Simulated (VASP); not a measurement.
Crystal: MgO.

```
Mg O
1.0
     3.02616    0.00000    0.00000
    -1.51308    2.62073    0.00000
     0.00000    0.00000    2.63948
Mg O
1 1
Direct
  0.00000 0.00000 0.00000
  0.33333 0.66667 0.50000
```

This cell differs from its parent crystal: strain +0.030 along x and y, -0.015 along z.

Base run:

* Program: VASP 6.6.1
* Functional: LDA
* Potentials or basis: VASP PAW LDA potentials, release 64 (Mg, O)
* Cutoff: 520 eV
* k mesh: 9 × 9 × 8
* Occupations: gaussian, width 0.05 eV
* Spin: no spin polarisation

Its results: band gap on the k mesh 2.33 eV, indirect (least direct gap 2.65 eV); pressure -14.7 GPa.

Question: The run is repeated on the same cell with these changes: potentials or basis from VASP PAW LDA potentials, release 64 (Mg, O) to VASP PAW LDA potentials, release 64 (Mg_sv, O); cutoff from 520 eV to 600 eV; further incar settings from ALGO = Normal; EDIFF = 1e-06; NBANDS = 11 to ALGO = Normal; EDIFF = 1e-06; NBANDS = 15; valence electrons from 8 to 16. What comes out?

Answer: Band gap on the k mesh 2.36 eV, indirect (least direct gap 2.68 eV); pressure -13.0 GPa.

Caveats: the cutoff is under 1.25 times the usual one of these potentials, so pressure, stress and relaxed cells hold a basis-set (Pulay) error (some runs).

A k mesh can miss the band edges.

A second look at the settings:

There is a fault in the input of one of the VASP runs behind these results (MgO, LDA, 9×9×8 mesh, Mg_sv). ENCUT = 600 eV leaves little margin over the default cutoff (ENMAX) of the Mg_sv potential. An incomplete basis shows most in the stress, where it acts as a false pressure (Pulay stress), and so also in a relaxed cell. The usual choice for stresses is about 1.3 times the largest ENMAX.

The run was repeated with this line in the INCAR, and nothing else changed:

```
ENCUT = 650
```

|  | first run | second run |
| --- | --- | --- |
| pressure (GPa) | -13.04 | -13.35 |
| gap on the k mesh (eV) | 2.36 | 2.36 |

With the change the pressure falls by 0.31 GPa. As far as this setting goes, the second run's values are the better ones. The other settings and the input cell are as before, and weren't tested.

Both runs used VASP 6.6.1, the later one in a build with local bug fixes that don't change this comparison. The second took 9 s on one core of an Intel Xeon 6975P-C, on a shared host.

Launch command of the runs: `mpirun -np 1 vasp_std > vasp.out`
